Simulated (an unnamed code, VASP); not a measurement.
## Mg (Mg(0001) film of 2 layers) in two plane-wave programs

Aim: how closely do two programs agree when they are given the same cell, functional and k mesh? Of the first pair: The structure shown is the start of the unnamed-code relaxation below; VASP solves that cell, so the two are compared at the walk's first step.

Main program and level: unnamed code; plane waves, with VASP 6.6.1 beside it; PBEsol.

### 1. Starting point

The cell holds 2 atoms: 2 Mg. Cell: a = 3.204 Å, b = 3.204 Å, c = 29.032 Å, α = 90.0°, β = 90.0°, γ = 120.0°. It derives from Mg. Vacuum lies along c. The height across the vacuum is the one that the program set for its solve, not the one typed.

Structure file:

```cif
data_structure
_symmetry_space_group_name_H-M 'P 1'
_symmetry_Int_Tables_number 1
_cell_length_a 3.2041
_cell_length_b 3.2041
_cell_length_c 29.0323
_cell_angle_alpha 90.000
_cell_angle_beta 90.000
_cell_angle_gamma 120.000
_cell_volume 258.12
loop_
_atom_site_label
_atom_site_type_symbol
_atom_site_fract_x
_atom_site_fract_y
_atom_site_fract_z
_atom_site_occupancy
Mg1 Mg 0.33333 0.66667 0.18944 1
Mg2 Mg 0.66667 0.33333 0.27956 1
```

### 2. The unnamed code: relaxation, PBEsol

The unnamed code runs on its default PAW (the set named soft_2) files.

The two programs are compared at the cell with which this relaxation starts, whose forces are those of its first step.

The input, input.yaml:

```yaml
crystal:
  lattice:
    - [3.2041, 0.0, 0.0]
    - [-1.60205, 2.77483, 0.0]
    - [0.0, 0.0, 13.61613]
  atoms:
    - { symbol: Mg, position: [0.33333333, 0.66666667, 0.40393258] }
    - { symbol: Mg, position: [0.66666667, 0.33333333, 0.59606742] }
  periodic: [true, true, false]
kpoints:
  mp_grid: { grid: [12, 12, 1] }
hamiltonian:
  xc: pbesol
scf:
  occupations: { method: gaussian, width: 0.1 }
output:
  forces: true
  stress: true
  eigenvalues: true
  write_density: true
  write_potential: true
  elf: true
  volumetric_format: npy
relax:
  adjacent_minimum: "off"
  f_tol: 0.005
  max_steps: 80
  cell: { stress_2d_tol: 0.02 }
```

On the command line:

```bash
> dft run input.yaml --threads 4 --pin off --max-ram 16384MiB --backend cpu --events-out ev --progress --plain --runs-dir out
```

Numbers of over 12 decimals in the logs are rounded to 6 here.

Output:

```text
Warning: crystal.periodic: the lattice vector that does not repeat stood 0.000° off the slab's normal, 13.616 Å along it as the deck builds it. The run solves the slab on a vector along the normal, 29.032 Å long, with every atom where it was (on the deck's vector they left 11.00 Å outside them, and the widest stretch free of ions among them is 2.62 Å). A fractional position that the run reports is one of the run's ce [...]
crystal.periodic: the lattice vector that does not repeat stood 0.000° off the slab's normal, 13.616 Å along it as the deck builds it. The run solves the slab on a vector along the normal, 29.032 Å long, with every atom where it was (on the deck's vector they left 11.00 Å outside them, and the widest stretch free of ions among them is 2.62 Å). A fractional position that the run reports is one of the run's cell, which [...]
Engine: dft, aarch64-unknown-linux-gnu
Pseudopotentials: kind: paw
Pseudopotential: Mg, paw, valence charge 10, recommended cutoff 420 eV (normal), Mg.paw
Functional definition: PBEsol
  exchange = pbesol_x
  correlation = pbesol_c
Crystal: 2 atoms, lattice volume = 258.121 Å³
Basis set: ecut = 420 eV, 5113 PW (Γ), exchange–correlation on 48×48×400 points (8 copies of the dense FFT grid, shifted against one another)
Bands: 14, of which v1, the nominal top of the filled ones, is band 10 counted from 1 (9 counted from 0)
Symmetry: 12 space group operations
Space group: P-3m1 (ITA 164), of the structure as read, at distance tolerance 6.4e-5 Å
k-points: 19 of 144
Non-local potential: Mg, projectors of the file, l = 0: 3, l = 1: 2, l = 2: 1
PAW form: soft (Blöchl's): semilocal exchange-correlation on the pseudo side does not see the compensation charge
PAW frozen core: Mg, regenerated for the run's functional, and the local potential with it (the file was generated under x = pbe(κ = 0.804, μ = 0.219515), c = pbe(β = 0.066725))
PAW one-centre angular grid: Mg, 110 points (default); XC on 64 Gauss nodes
Initial density: superposition of atomic densities (neutral atoms: chi_scale 0, normalization atom), corrected by the library's trained network
Initial wavefunctions: pseudopotential atomic-orbital guess
Functional: x = pbesol(κ = 0.804, μ = 0.123457), c = pbesol(β = 0.046)
SCF iter   1: F=—  HF=-3823.381904 eV  |F-HF|=—  |Δ(HF+E_count)|=         —  Δρ=9.34e-4  dr2=5.24e-3  ethr=1.77e-3  ⟨swp⟩=9.8  Hψ=2097  notcnv=0
preconditioner: auto → LDOS  [insulator: Δε(μ)=0.220 eV  Ē_g=5.366 eV  σ=0.100 eV  W_gap=0.77  n_scr=16 (ndim 8)  ℏωp=4.6 eV  f_vac=0.735  D(μ)=0.88/eV (n_scr^D=6)  ε∞_Penn≈1.7  β→1.0]
SCF iter   2: F=—  HF=-3823.381770 eV  |F-HF|=—  |Δ(HF+E_count)|=   1.35e-4  Δρ=5.77e-4  dr2=3.09e-3  ethr=2.62e-5  ⟨swp⟩=2.5  Hψ=679  notcnv=0
SCF iter   3: F=—  HF=-3823.380945 eV  |F-HF|=—  |Δ(HF+E_count)|=   8.25e-4  Δρ=1.24e-4  dr2=1.11e-4  ethr=1.54e-5  ⟨swp⟩=2.8  Hψ=464  notcnv=0
[...]
SCF iter   2: F=—  HF=-3823.431447 eV  |F-HF|=—  |Δ(HF+E_count)|=   1.28e-3  Δρ=3.42e-4  dr2=9.60e-4  ethr=3.16e-5  ⟨swp⟩=1.9  Hψ=336  notcnv=0
SCF iter   3: F=—  HF=-3823.431349 eV  |F-HF|=—  |Δ(HF+E_count)|=   9.71e-5  Δρ=6.73e-5  dr2=3.32e-5  ethr=4.80e-6  ⟨swp⟩=2.3  Hψ=345  notcnv=0
SCF iter   4: F=—  HF=-3823.431354 eV  |F-HF|=—  |Δ(HF+E_count)|=   4.87e-6  Δρ=1.06e-5  dr2=3.71e-7  ethr=1.66e-7  ⟨swp⟩=2.9  Hψ=353  notcnv=0
SCF iter   5: F=—  HF=-3823.431330 eV  |F-HF|=—  |Δ(HF+E_count)|=   2.38e-5  Δρ=1.49e-6  dr2=1.99e-8  ethr=1.85e-9  ⟨swp⟩=3.1  Hψ=457  notcnv=0
SCF iter   6: F=—  HF=-3823.431330 eV  |F-HF|=—  |Δ(HF+E_count)|=   1.05e-8  Δρ=3.00e-7  dr2=4.36e-10  ethr=9.93e-11  ⟨swp⟩=2.1  Hψ=376  notcnv=0
SCF iter   7: F=—  HF=-3823.431330 eV  |F-HF|=—  |Δ(HF+E_count)|=  7.12e-10  Δρ=1.08e-7  dr2=2.16e-11  ethr=2.18e-12  ⟨swp⟩=2.8  Hψ=480  notcnv=0
SCF iter   8: F=-3823.431330 eV  HF=-3823.431330 eV  |F-HF|=5.41e-11  |Δ(HF+E_count)|=  2.36e-11  Δρ=2.17e-8  dr2=1.10e-12  ethr=1.00e-12  ⟨swp⟩=10.0  Hψ=1593  notcnv=0
SCF 4 converged in 8 iterations: F = -3823.431330 eV  dr2 = 1.10e-12
relax step   4: F+E_penalty+E_count = -3823.43133048 eV  Δ(F+E_penalty+E_count) = -1.250e-2 eV  max|allowed force component| = 5.633e-4 eV/Å  Δτ_max = 0.0020 Å  P = -0.244 N/m  Ω = 240.729 Å³  energy of the carried Pulay correction = +3.937e-5 eV  fix = [c, alpha, beta]  reactions: c -0.000 N/m  (8 SCF iters, accepted)
[...]
relax step   5: F+E_penalty+E_count = -3823.43176846 eV  Δ(F+E_penalty+E_count) = -4.380e-4 eV  max|allowed force component| = 9.925e-4 eV/Å  Δτ_max = 0.0009 Å  P = +0.065 N/m  Ω = 238.511 Å³  energy of the carried Pulay correction = +4.459e-5 eV  fix = [c, alpha, beta]  reactions: c +0.000 N/m  (4 SCF iters, dr2 threshold 9.38e-8 eV, accepted)
[...]
relax step   6: F+E_penalty+E_count = -3823.43179951 eV  Δ(F+E_penalty+E_count) = -3.105e-5 eV  max|allowed force component| = 5.753e-4 eV/Å  Δτ_max = 0.0007 Å  P = -0.001 N/m  Ω = 238.974 Å³  energy of the carried Pulay correction = +4.349e-5 eV  fix = [c, alpha, beta]  reactions: c -0.000 N/m  (4 SCF iters, dr2 threshold 6.56e-9 eV, accepted)
[...]
relax step   7: F+E_penalty+E_count = -3823.43174155 eV  Δ(F+E_penalty+E_count) = +5.797e-5 eV  max|allowed force component| = 5.830e-4 eV/Å  Δτ_max = 0.0000 Å  P = +0.000 N/m  Ω = 238.974 Å³  fix = [c, alpha, beta]  reactions: c +0.000 N/m  stress off target by 2.25e-4 N/m on what of the cell is left free  SCF on the basis re-selected at this cell (its energy is not comparable with the rows above)  (6 SCF iters)
basis re-selected at this cell: Δ(F+E_penalty+E_count) = +5.797e-5 eV, ΔP = +0.001 N/m vs the last step (what re-selecting the basis moved, of the pressure what is left beyond the Pulay correction that the steps carried, after the strain that the cell walked since its last selection, with what the two solves' SCF thresholds leave and, on support functions, any second-order correction that the steps lacked; it is no m [...]
SCF converged after 6 iterations
Free energy (F): -3823.431742 eV
Harris-Foulkes:  -3823.431742 eV  (|F-HF|=1.64e-11)
Internal energy: -3823.426220 eV  (E = F + TS)
E sigma→0 (E₀):  -3823.428981 eV
Entropy (-TS):   -0.005521 eV (-2.761 meV/atom)
Fermi energy:    -3.799218 eV
--- Per-component energies (eV) ---
  E_band       = -898.910386
  E_kinetic    = 149.019890
  E_local      = -28060.603639  (includes V_loc(G=0)·N_el)
  E_nonlocal   = 193.047100
  E_hartree    = 13472.721666
  E_xc         = -55.325032
  E_vxc        = -71.717150  (∫ρ·V_xc dr)
  E_paw        = -562.709570  (= ΣΔE_a)
  E_vpaw       = -54.099935  (= ΣTr[D̂ρ^β])
  E_aug_tail   = -0.000004  (compensation charges beyond the density's cutoff)
  E_ewald      = 11040.305644
  E_core_change = 0.117725  (= ΣΔE_core)
  E_smearing   = -0.005521  (= −TS)
  E_closure    = -0.000000  (closes the sum)
  Σ components = -3823.431742   (vs F -3823.431742, Δ=0.00e0)
--- Forces (eV/Å), atoms counted from 1 ---
  atom   1  Mg    -0.00000000     0.00000000    -0.00058302
  atom   2  Mg    -0.00000000    -0.00000000     0.00058302
  max |Σ_I F_I| component: 9.25e-18 eV/Å
--- 2D stress c σ (N/m, compression-positive) ---
        0.000225      -0.000000       0.000000
       -0.000000       0.000225       0.000000
        0.000000       0.000000       0.000000
  P = ½ c Tr σ = 0.0002 N/m
--- Band table (eV; the first three rows and the last of 19) ---
  k-point 0: bands = [... 6 lower, -46.3335, -46.3335, -9.9902, -7.6868, -4.6448, -1.6762 (-1.6763°), -0.3202, 0.2352]
  k-point 1: bands = [... 6 lower, -46.3359, -46.3340, -9.8436, -7.5411, -4.5068, -1.5350 (-1.5351°), -0.1755, 0.3798]
  k-point 2: bands = [... 6 lower, -46.3377, -46.3355, -9.4055, -7.1060, -4.0926, -1.1157 (-1.1158°), 0.2575, 0.8118]
  k-point 18: bands = [... 6 lower, -46.3592, -46.3577, -3.4522, -3.2506, -3.2506, -1.4441, -0.2482, -0.2482]
  ° read free of the cell's end (the report's vacuum.weakly_bound_levels)
--- Relaxed structure (6 steps of the walk, 5 accepted, 1 SCFs on fresh bases) ---
  F+E_penalty+E_count = -3823.43174155 eV   max|allowed force component| = 5.830e-4 eV/Å   (the final SCF, on the basis selected at the relaxed cell)
  cell:  # Å, volume = 238.9742 Å³
    - [3.082973, 0.0, 0]
    - [-1.541486, 2.669933, 0]
    - [0, 0, 29.032266]
  atoms:
    - { symbol: Mg, position: [0.333333, 0.666667, 0.188360] }
    - { symbol: Mg, position: [0.666667, 0.333333, 0.280640] }
```

It took 8.4 s on 4 threads of Arm Neoverse V1, shared host; peak memory 0.49 GiB.

### 3. VASP: single point, PBEsol, start cell, pair 1

The same cell, functional, mesh and smearing now go to VASP, with its own data sets.

Lines of VASP's logs that name or quote its potential files are left out.

The input, INCAR:

```
SYSTEM = Mg
PREC = Accurate
ENCUT = 520
EDIFF = 1E-06
NELM = 120
ISMEAR = 0
SIGMA = 0.1
LREAL = .FALSE.
ALGO = Normal
GGA = PS
NBANDS = 8
LORBIT = 11
LWAVE = .FALSE.
LCHARG = .FALSE.
ISIF = 2
LDIPOL = .TRUE.
IDIPOL = 3
DIPOL = 0.5 0.5 0.234
LVHAR = .TRUE.
LASPH = .TRUE.
GGA_COMPAT = .FALSE.
NELMDL = -8
KPAR = 2
```

The input, POSCAR:

```
Mg
1.0
    3.2040990000      0.0000000000      0.0000000000
   -1.6020490000      2.7748310000      0.0000000000
    0.0000000000      0.0000000000     29.0322660000
Mg
2
Direct
    0.3333331692      0.6666665465      0.1894443582
    0.6666665187      0.3333334535      0.2795555469
```

The input, KPOINTS:

```
Automatic mesh
0
Gamma
12 12 1
0 0 0
```

PAW data sets: Mg (PBE family, release 64).

On the command line:

```bash
> mpirun -np 2 vasp_std
```

Output:

```text
[banner, memory and clock lines left out]
running    2 mpi-ranks, on    1 nodes
 distrk:  each k-point on    1 cores,    2 groups
 distr:  one band on    1 cores,    1 groups

 POSCAR found type information on POSCAR Mg
 POSCAR found :  1 types and       2 ions
|                                                                             |
|               ----> ADVICE to this user running VASP <----                  |
|                                                                             |
|     You enforced a specific xc type in the INCAR file but a different       |
|     [... a line on the potential file left out ...]
|     I HOPE YOU KNOW WHAT YOU ARE DOING!                                     |
|                                                                             |

 LDA part: xc-table for (Slater+PW92), standard interpolation
 POSCAR, INCAR and KPOINTS ok, starting setup
 FFT: planning ... GRIDC
 FFT: planning ... GRID_SOFT
 FFT: planning ... GRID
 WAVECAR not read
 entering main loop
       N       E                     dE             d eps       ncg     rms          rms(c)
DAV:   1     0.492895103095E+01    0.49290E+01   -0.11607E+03   304   0.300E+02
DAV:   2    -0.275979546447E+01   -0.76887E+01   -0.70519E+01   464   0.292E+01
DAV:   3    -0.282358508291E+01   -0.63790E-01   -0.63600E-01   400   0.448E+00
DAV:   4    -0.282433690990E+01   -0.75183E-03   -0.75176E-03   512   0.462E-01
DAV:   5    -0.282434175027E+01   -0.48404E-05   -0.48403E-05   424   0.351E-02
DAV:   6    -0.282434199233E+01   -0.24206E-06   -0.24184E-06   504   0.567E-03
DAV:   7    -0.282434199540E+01   -0.30774E-08   -0.31516E-08   488   0.614E-04
DAV:   8    -0.282434199526E+01    0.14305E-09   -0.56717E-10   432   0.791E-05    0.125E+00
DAV:   9    -0.273827903717E+01    0.86063E-01   -0.22134E-01   392   0.938E-01    0.685E-01
DAV:  10    -0.272220663599E+01    0.16072E-01   -0.59625E-02   408   0.614E-01    0.244E-01
DAV:  11    -0.272121210393E+01    0.99453E-03   -0.43455E-03   424   0.307E-01    0.489E-02
DAV:  12    -0.272148548098E+01   -0.27338E-03   -0.24646E-03   320   0.115E-01    0.188E-02
DAV:  13    -0.272145506332E+01    0.30418E-04   -0.28052E-04   416   0.493E-02    0.108E-02
DAV:  14    -0.272148838676E+01   -0.33323E-04   -0.47804E-04   432   0.447E-02    0.836E-03
DAV:  15    -0.272152455500E+01   -0.36168E-04   -0.30273E-05   320   0.179E-02    0.289E-03
DAV:  16    -0.272154038900E+01   -0.15834E-04   -0.65371E-06   392   0.684E-03    0.154E-03
DAV:  17    -0.272155934137E+01   -0.18952E-04   -0.40295E-06   328   0.553E-03    0.561E-04
DAV:  18    -0.272156592137E+01   -0.65800E-05   -0.18369E-06   392   0.288E-03    0.961E-04
DAV:  19    -0.272157178748E+01   -0.58661E-05   -0.22209E-06   416   0.316E-03    0.268E-04
DAV:  20    -0.272157503767E+01   -0.32502E-05   -0.10591E-07   376   0.852E-04    0.328E-04
DAV:  21    -0.272157540391E+01   -0.36625E-06   -0.14804E-07   376   0.790E-04
   1 F= -.27215754E+01 E0= -.27193125E+01  d E =-.452590E-02
```

From OUTCAR (step 3):

```text
ion  position               nearest neighbor table
   1  0.333  0.667  0.189-   2 3.20   2 3.20   2 3.20
   2  0.667  0.333  0.280-   1 3.20   1 3.20   1 3.20

  LATTYP: Found a hexagonal cell.
 ALAT       =     3.2040990000
 C/A-ratio  =     9.0609765803

 Subroutine GETGRP returns: Found 12 space group operations
 (whereof  6 operations were pure point group operations)

The static configuration has the point symmetry C_3v.
 The point group associated with its full space group is D_3d.

 Found     19 irreducible k-points:

   k-points           NKPTS =     19   k-points in BZ     NKDIM =     19   number of bands    NBANDS=      8

   dimension x,y,z NGX =    24 NGY =   24 NGZ =  216
   dimension x,y,z NGXF=    48 NGYF=   48 NGZF=  432

   ENCUT  =  520.0 eV  38.22 Ry    6.18 a.u.   5.96  5.96 53.98*2*pi/ulx,y,z

   NELECT =       4.0000    total number of electrons

 k-points in reciprocal lattice and weights: Automatic mesh
   0.00000000  0.00000000  0.00000000       0.007
   0.08333333  0.00000000  0.00000000       0.042
   0.16666667  0.00000000  0.00000000       0.042
   0.25000000  0.00000000  0.00000000       0.042
   0.33333333  0.00000000  0.00000000       0.042
   0.41666667  0.00000000  0.00000000       0.042
   0.50000000  0.00000000  0.00000000       0.021
   0.08333333  0.08333333  0.00000000       0.042
   0.16666667  0.08333333  0.00000000       0.083
[...]
0.33333333  0.25000000  0.00000000       0.083
   0.33333333  0.33333333  0.00000000       0.014

 dipolmoment           0.000000      0.000000      0.000002 electrons x Angstroem

 average (electrostatic) potential at core
       1 -44.3479       2 -44.3479

 E-fermi :  -2.6171

 k-point     1 :       0.0000    0.0000    0.0000
  band No.  band energies     occupation
      1      -8.6561      2.00000
      2      -6.2427      2.00000
      3      -3.2658      2.00000
      4      -0.3377      0.00000
      5       0.8952      0.00000
      6       1.3315      0.00000
      7       1.3580      0.00000
      8       2.1637      0.00000

 k-point     2 :       0.0833    0.0000    0.0000
  band No.  band energies     occupation
      1      -8.5207      2.00000
      2      -6.1079      2.00000
      3      -3.1375      2.00000
      4      -0.2069      0.00000
      5       1.0295      0.00000
      6       1.4666      0.00000
      7       1.4924      0.00000
      8       2.2968      0.00000

 k-point     3 :       0.1667    0.0000    0.0000
  band No.  band energies     occupation
      1      -8.1158      2.00000
      2      -5.7051      2.00000
      3      -2.7527      1.94495
      4       0.1805      0.00000
      5       1.4315      0.00000
      6       1.8715      0.00000
      7       1.8936      0.00000
      8       2.6903      0.00000

  Total       -1.2266820     -1.2266818      0.2028387     -0.0000002      0.0000000     -0.0000000
  in kB       -7.6141103     -7.6141096      1.2590357     -0.0000014      0.0000000     -0.0000000
  external PRESSURE =      -4.6563947 kB  Pullay stress =       0.0000000 kB

  energy-cutoff  :      520.00
  volume of cell :      258.12
      direct lattice vectors                 reciprocal lattice vectors
     3.204099000  0.000000000  0.000000000     0.312100219  0.180191098  0.000000000
    -1.602049000  2.774831000  0.000000000     0.000000000  0.360382308  0.000000000
     0.000000000  0.000000000 29.032266000     0.000000000  0.000000000  0.034444435

 POSITION                                       TOTAL-FORCE (eV/Angst)
 -----------------------------------------------------------------------------------
     -0.00000      1.84989      5.50000        -0.000000     -0.000000     -0.077830
      1.60205      0.92494      8.11613         0.000000      0.000000      0.077830
 -----------------------------------------------------------------------------------
    total drift:                               -0.000009      0.000000      0.000012

  FREE ENERGIE OF THE ION-ELECTRON SYSTEM (eV)
  ---------------------------------------------------
  free  energy   TOTEN  =        -2.7215754039 eV

  energy  without entropy=       -2.7170495067  energy(sigma->0) =       -2.71931246

 vacuum level on the upper side and lower side of the slab         1.207         1.207

 total charge
# of ion       s       p       d       tot
------------------------------------------
    1        0.216   0.109   0.007   0.332
    2        0.216   0.109   0.007   0.332
--------------------------------------------------
tot          0.432   0.217   0.015   0.664

[... 3 further parts left out ...]
```

The run ends at a pressure of -0.47 GPa, with forces up to 0.078 eV/Å.

### 4. Comparison

Known differences besides the potentials themselves: the unnamed code cuts the interaction across the vacuum, VASP repeats the sheet with a dipole correction (LDIPOL); the data sets hold 20 valence electrons in the unnamed code (on its default PAW (the set named soft_2) files) and 4 in VASP; the cutoff is 420 eV in the unnamed code and 520 eV in VASP; the unnamed code makes its cores anew for this functional, VASP keeps those of its PBE data sets. Total energies have different zeros and are not compared.

Forces (eV/Å; atoms numbered as in POSCAR):

| atom | unnamed code x, y, z | VASP x, y, z |
| --- | --- | --- |
| Mg1 | 0.000, 0.000, -0.082 | 0.000, 0.000, -0.078 |
| Mg2 | 0.000, 0.000, 0.082 | 0.000, 0.000, 0.078 |

The forces differ by 2.2 meV/Å r.m.s., which is 5.0 % of the r.m.s. force of 0.045 eV/Å (both taken over all components). Where the cell holds vacuum, a pressure given here is an average over it and none of the material.

### 5. The unnamed code: relaxation, PBEsol

This run makes the geometry at which the two programs are then compared.

The structure compared here is the end of the unnamed-code relaxation.

This is the run of step 2 again, met here at its other cell.

(Part 1 of 2 ends here.)

[Lines on the potential files, build, host, timing and source positions are cut from VASP's logs without a mark.]

[Logs are printed without paths, hosts, clocks, repeated set-up lines and the standing remarks that a program may print on its own settings, such as how far it seeks lower states.]

[Hosts, paths, dates, database ids (printed as entryN), source tags and the programs' standing remarks are cut or masked in the printed files.]
